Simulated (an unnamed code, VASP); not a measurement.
# Cross-check of W2C between VASP and the unnamed code, part 2 of 2

Wanted: the spread between two codes on one cell, functional and k mesh. The cell is taken from a series of runs on this material, whose earlier steps may have relaxed, scaled, displaced or heated it; both programs get it as it stands.

VASP 6.6.1 and the unnamed code.

So far: The starting structure; VASP: zone-centre phonons, PBE.

## (3) the unnamed code: zone-centre phonons, PBE

Level of this step: the unnamed code beside VASP: Kohn-Sham DFT, plane waves, PBE (unnamed code).

The unnamed code runs on its PAW soft_1 files.

The same cell, functional, mesh and smearing now go to the unnamed code, which takes its cutoff from its data sets.

The input, input.yaml:

```yaml
crystal:
  lattice:
    - [2.8451890404, 0.0, 0.0]
    - [-1.4225945202, 2.4640059875, 0.0]
    - [0.0, 0.0, 28.6]
  atoms:
    - { symbol: C, position: [0.0, 0.0, 0.3496503497] }
    - { symbol: W, position: [0.3333333333, 0.6666666667, 0.39665109] }
    - { symbol: W, position: [0.6666666667, 0.3333333333, 0.3026496094] }
  periodic: [true, true, false]
kpoints:
  mp_grid: { grid: [18, 18, 1] }
hamiltonian:
  xc: pbe
  pseudopotentials: { kind: paw, paw: { folder: soft_1 } }
scf:
  occupations: { method: methfessel_paxton, width: 0.2 }
output:
  eigenvalues: true
phonons:
  method: dfpt
```

Launch:

```console
$ dft run input.yaml --threads 4 --pin off --max-ram 16384MiB --backend cpu --events-out ev --progress --plain --runs-dir out
```

Numbers of over 12 decimals in the logs are rounded to 6 here.

Log:

```text
Warning: crystal.symmetry: narrowed to the stabiliser of the run's FFT grids — unitary ops 12 → 6. A phonons.method: dfpt run fills in the rows of the dynamical matrix that it does not solve by its symmetry operations, which is exact only for operations that map its FFT grids onto themselves: filled in by any other, the frequencies could depend on the order in which like atoms are typed, or, by more than the grids' own error, on where the crystal sits among the grids' points. Excluded: 6 operations. The run can therefore solve more perturbations, solve them on more k-points, or both, and cost more. [rest of the remark cut]
Engine: dft, aarch64-unknown-linux-gnu
Pseudopotentials: kind: paw
Pseudopotential: C, paw, valence charge 4, recommended cutoff 420 eV (normal), soft_1/C.paw
Pseudopotential: W, paw, valence charge 14, recommended cutoff 420 eV (normal), soft_1/W.paw
Functional definition: PBE
  parameter kappa = 0.804
  parameter beta = 0.066725
  exchange = pbe_x(kappa = kappa, mu = beta*pi^2/3)
  correlation = pbe_c(beta = beta)
Crystal: 3 atoms, lattice volume = 200.502 Å³
Basis set: ecut = 420 eV, 3947 PW (Γ), exchange–correlation on 40×40×384 points (8 copies of the dense FFT grid, shifted against one another)
Bands: 20, of which v1, the nominal top of the filled ones, is band 16 counted from 1 (15 counted from 0)
Symmetry: 12 space group operations
k-points: 91 of 324 (irreducible under 2 space group operations, time reversal used)
Non-local potential: C, projectors of the file, l = 0: 2, l = 1: 2, l = 2: 1
Non-local potential: W, projectors of the file, l = 0: 3, l = 1: 2, l = 2: 2, l = 3: 1
PAW form: soft (Blöchl's): semilocal exchange-correlation on the pseudo side does not see the compensation charge
PAW one-centre angular grid: C, 110 points (default); XC on 64 Gauss nodes
PAW one-centre angular grid: W, 590 points (default); XC on 64 Gauss nodes
Initial density: superposition of atomic densities (neutral atoms: chi_scale 0, normalization atom)
Initial wavefunctions: pseudopotential atomic-orbital guess
Functional: x = pbe(κ = 0.804, μ = 0.219515), c = pbe(β = 0.066725)
SCF iter   1: F=—  HF=-21022.475407 eV  |F-HF|=—  |Δ(HF+E_count)|=         —  Δρ=5.48e-2  dr2=1.36e1  ethr=3.10e-3  ⟨swp⟩=11.9  Hψ=33281  notcnv=0
automatic band count: the SCF goes on with 24 bands, as 20 were too few: they end inside the smearing window of the response
preconditioner: auto → LDOS  [metal: Δε(μ)=0.110 eV  Ē_g=9.480 eV  σ=0.200 eV  W_gap=0.41  n_scr=18 (ndim 8)  ℏωp=10.5 eV  f_vac=0.735  D(μ)=1.24/eV (n_scr^D=8)  β→1.0]
SCF iter   2: F=—  HF=-21026.041859 eV  |F-HF|=—  |Δ(HF+E_count)|=    3.57e0  S|Δr|=    0.00e0  Δρ=7.96e-2  dr2=3.45e1  ethr=3.10e-3  ⟨swp⟩=5.4  Hψ=7593  notcnv=0  defer=232  recentre
SCF iter   3: F=—  HF=-21019.836457 eV  |F-HF|=—  |Δ(HF+E_count)|=    6.21e0  S|Δr|=    0.00e0  Δρ=1.18e-2  dr2=7.88e-1  ethr=3.10e-3  ⟨swp⟩=5.1  Hψ=7748  notcnv=0  defer=181
SCF iter   4: F=—  HF=-21019.704611 eV  |F-HF|=—  |Δ(HF+E_count)|=   1.32e-1  S|Δr|=    0.00e0  Δρ=2.59e-3  dr2=1.15e-2  ethr=2.46e-3  ⟨swp⟩=3.1  Hψ=4322  notcnv=0  defer=256
SCF iter   5: F=—  HF=-21019.709358 eV  |F-HF|=—  |Δ(HF+E_count)|=   4.75e-3  S|Δr|=    0.00e0  Δρ=8.92e-4  dr2=1.47e-3  ethr=3.58e-5  ⟨swp⟩=3.8  Hψ=5086  notcnv=0  defer=256
SCF iter   6: F=—  HF=-21019.709263 eV  |F-HF|=—  |Δ(HF+E_count)|=   9.46e-5  S|Δr|=    0.00e0  Δρ=3.02e-4  dr2=1.08e-4  ethr=4.60e-6  ⟨swp⟩=4.1  Hψ=4667  notcnv=0  defer=256
SCF iter   7: F=—  HF=-21019.709348 eV  |F-HF|=—  |Δ(HF+E_count)|=   8.48e-5  S|Δr|=    0.00e0  Δρ=7.85e-5  dr2=1.07e-5  ethr=3.37e-7  ⟨swp⟩=4.2  Hψ=4823  notcnv=0  defer=256
SCF iter   8: F=—  HF=-21019.709345 eV  |F-HF|=—  |Δ(HF+E_count)|=   2.52e-6  S|Δr|=    0.00e0  Δρ=1.92e-5  dr2=8.12e-7  ethr=3.33e-8  ⟨swp⟩=3.1  Hψ=3910  notcnv=0  defer=256
SCF iter   9: F=—  HF=-21019.709472 eV  |F-HF|=—  |Δ(HF+E_count)|=   1.27e-4  S|Δr|=    0.00e0  Δρ=3.47e-6  dr2=1.40e-8  ethr=2.54e-9  ⟨swp⟩=3.9  Hψ=4748  notcnv=0  defer=256
SCF iter  10: F=—  HF=-21019.709472 eV  |F-HF|=—  |Δ(HF+E_count)|=   3.49e-8  S|Δr|=    0.00e0  Δρ=8.08e-7  dr2=1.36e-9  ethr=4.37e-11  ⟨swp⟩=4.2  Hψ=4768  notcnv=0  defer=256
SCF iter  11: F=—  HF=-21019.709472 eV  |F-HF|=—  |Δ(HF+E_count)|=   4.03e-9  S|Δr|=    0.00e0  Δρ=1.08e-7  dr2=1.99e-11  ethr=4.25e-12  ⟨swp⟩=3.7  Hψ=4575  notcnv=0  defer=256
SCF iter  12: F=-21019.709472 eV  HF=-21019.709472 eV  |F-HF|=7.28e-12  |Δ(HF+E_count)|=  1.13e-10  S|Δr|=    0.00e0  Δρ=2.71e-8  dr2=4.02e-12  ethr=1.00e-12  ⟨swp⟩=25.8  Hψ=22787  notcnv=0
SCF 1 converged in 12 iterations: F = -21019.709472 eV  dr2 = 4.02e-12
  greatest PAW one-centre occupation: 0.999 electrons in one spin orbital (limit 2), on the W atom at site 2 (counted from 0), in its partial waves of l = 0
DFPT response loops at Γ: preconditioner auto → none (partly filled bands, converged f_vac=0.741); β = 0.50; Broyden in place of MSR1
SCF converged after 12 iterations
Stability not checked: this state was not tested for a lower state beside it, because cold or Methfessel-Paxton smearing, or corrected tetrahedra, fill the levels in a way that the test cannot read (fill_not_monotonic; see scf.lower_state_search)
Free energy (F): -21019.709472 eV
Harris-Foulkes:  -21019.709472 eV  (|F-HF|=7.28e-12)
Internal energy: -21019.706323 eV  (E = F + TS)
E sigma→0 (E₀):  -21019.708685 eV
Entropy (-TS):   -0.003149 eV (-1.050 meV/atom)
Fermi energy:    -5.166062 eV
Step filling:    the computed levels leave a gap of 0.0000 eV = 0.0 smearing widths at the electron count; against every level under it full and every level over it empty, smearing changes F+E_penalty+E_count by -2.317 meV and its σ→0 estimate by -1.529 meV
--- Per-component energies (eV) ---
  E_band       = -997.127223
  E_kinetic    = 929.600653
  E_local      = -75317.558444  (includes V_loc(G=0)·N_el)
  E_nonlocal   = -26.862574
  E_hartree    = 37134.105760
  E_xc         = -580.788383
  E_vxc        = -518.493938  (∫ρ·V_xc dr)
  E_paw        = -17255.395857  (= ΣΔE_a)
  E_vpaw       = -332.024996  (= ΣTr[D̂ρ^β])
  E_aug_tail   = 0.000311  (compensation charges beyond the density's cutoff)
  E_ewald      = 34097.192211
  E_smearing   = -0.003149  (= −TS)
  E_closure    = 0.000000  (closes the sum)
  Σ components = -21019.709472   (vs F -21019.709472, Δ=0.00e0)
--- Band table (eV; the first three rows and the last of 91) ---
  k-point 0: bands = [... 12 lower, -8.9300, -6.2147, -6.1389, -5.9442, -5.9442, -3.7464, -3.7464, -3.5493, ... 4 higher]
  k-point 1: bands = [... 12 lower, -8.9102, -6.2953, -6.1367, -6.0618, -5.8348, -4.2070, -3.9780, -3.5219, ... 4 higher]
  k-point 2: bands = [... 12 lower, -8.8468, -6.6153, -6.5163, -5.9204, -5.5115, -4.4975, -4.1843, -3.5287, ... 4 higher]
  k-point 90: bands = [... 12 lower, -7.6259, -6.8101, -6.5744, -5.8523, -4.3136, -3.3352, -2.1822, -0.9305, ... 4 higher]
--- Phonons (Γ-DFPT): 6 representative perturbations + reference, on 91 of 324 k-points (Σ response iterations 32) ---
  ASR residual: 1.057e-5 → 0.000e0 eV/Å²; symmetrization residual: 1.515e-5 eV/Å²
  The last average, over the group as it would stand without the narrowing to the FFT grids, took up to 1.095e-6 eV/Å² of the zone centre's force constants
  ASR residual per site (eV/Å²): 1.06e-5 3.58e-6 3.68e-6
  Γ frequencies (cm⁻¹): 0.00 0.00 0.00 95.02 95.02 166.13 574.02 574.02 722.57
  non-analytic LO–TO correction: not included (Born effective charges unavailable; polar crystals: no LO–TO splitting at Γ)
```

The job ended after 72 s (4 threads of Arm Neoverse V2, shared host; peak memory 1.4 GiB).

## (4) Differences

Known differences besides the potentials themselves: the unnamed code cuts the interaction across the vacuum, VASP repeats the sheet with a dipole correction (LDIPOL); the data sets hold 32 valence electrons in the unnamed code (on its PAW soft_1 files) and 16 in VASP; the cutoff is 420 eV in the unnamed code and 600 eV in VASP. Total energies have different zeros and are not compared.

Compared:

```
                              quantity  unnamed  VASP  difference
frequency 1 of the sorted lists (cm⁻¹)     0.0  -52.3       +52.3
```

That frequency is where the two lists differ most. Here are all the zone-centre modes by rising frequency (cm⁻¹; imaginary ones negative). Three are rigid translations and should lie at zero:

```
program                                                    modes
 unnamed   0.0, 0.0, 0.0, 95.0, 95.0, 166.1, 574.0, 574.0, 722.6
   VASP  -52.3, 0.0, 0.0, 97.0, 97.0, 168.2, 584.8, 584.8, 676.5
```

Not compared: the zone-centre modes one by one (VASP has an acoustic mode far from zero). Where the cell holds vacuum, a pressure given here is an average over it and none of the material.

## (5) Results

```yaml
difference_in_frequency_1_of_the_sorted_lists_zone_centre_phonons_pbe: 52 cm⁻¹
```

The difference in frequency 1 of the sorted lists is 52 cm⁻¹ (zone-centre phonons, PBE). The data sets hold unlike numbers of valence electrons (32 in the unnamed code and 16 in VASP), so part of the differences may come from the potentials. What causes the difference of the zone-centre phonons, PBE pair stays open here. How closely two codes agree says nothing of how well the functional describes the real material.

## Correction: the dipole correction in a response run

The run discussed here is shown in an earlier part, not in this one.

The input of VASP's phonon run of W2C at PBE combines linear response (IBRION = 8) with the dipole correction (LDIPOL). VASP doesn't warn of that, but in this version the combination can spoil the modes that move atoms along the normal. The modes show it: a free slab can be moved in any direction at no cost, so three of them must be zero, yet only two lie within 10 cm⁻¹ of zero.

The rerun leaves the dipole correction out. Changes to INCAR:

```diff
-LDIPOL = .TRUE.
-IDIPOL = 3
-DIPOL = 0.5 0.5 0.35
-LVHAR = .TRUE.
-KPAR = 2
+KPAR = 4
```

KPAR shares the k points among the ranks. The runs of the test:

| run | LDIPOL |
| --- | --- |
| first run | on |
| rerun | off |
| finite displacements | on |

The modes in cm⁻¹, with imaginary ones negative and each column sorted, so that a row need not be the same vibration throughout:

| no. | first run | rerun | finite displacements | unnamed code, unchanged |
| --- | --- | --- | --- | --- |
| 1 | -52.3 | -0.1 | 0.0 | 0.0 |
| 2 | 0.0 | 0.0 | 0.0 | 0.0 |
| 3 | 0.0 | 0.0 | 0.0 | 0.0 |
| 4 | 97.0 | 97.0 | 97.0 | 95.0 |
| 5 | 97.0 | 97.0 | 97.0 | 95.0 |
| 6 | 168.2 | 168.3 | 168.3 | 166.1 |
| 7 | 584.8 | 584.8 | 584.7 | 574.0 |
| 8 | 584.8 | 584.8 | 584.7 | 574.0 |
| 9 | 676.5 | 736.9 | 736.9 | 722.6 |

Finite displacements (IBRION = 6) are an independent check, and do work with the dipole correction. Row by row, the rerun and that check differ by at most 0.1 cm⁻¹. The first run was on 2 MPI ranks of Intel Xeon Platinum 8488C (Sapphire Rapids), shared host. The new runs used another build of VASP 6.6.1, on 4 MPI ranks of AMD EPYC (Zen 3) in a virtual machine, shared host.

Row by row, the first run and the rerun differ most at no. 1 (-52.3 against -0.1 cm⁻¹) and no. 9 (676.5 against 736.9 cm⁻¹). Row by row, the rerun and the unnamed code differ by at most 14.4 cm⁻¹. The new values replace the first ones. The other numbers above are still those of the first settings.

[Lines on the potential files, build, host, timing and source positions are cut from VASP's logs without a mark.]

[Logs are printed without paths, hosts, clocks, repeated set-up lines and the standing remarks that a program may print on its own settings, such as how far it seeks lower states.]

[Hosts, paths, dates, database ids (printed as entryN), source tags and the programs' standing remarks are cut or masked in the printed files.]

[VASP runs that did not converge can be left out without a line of their own.]
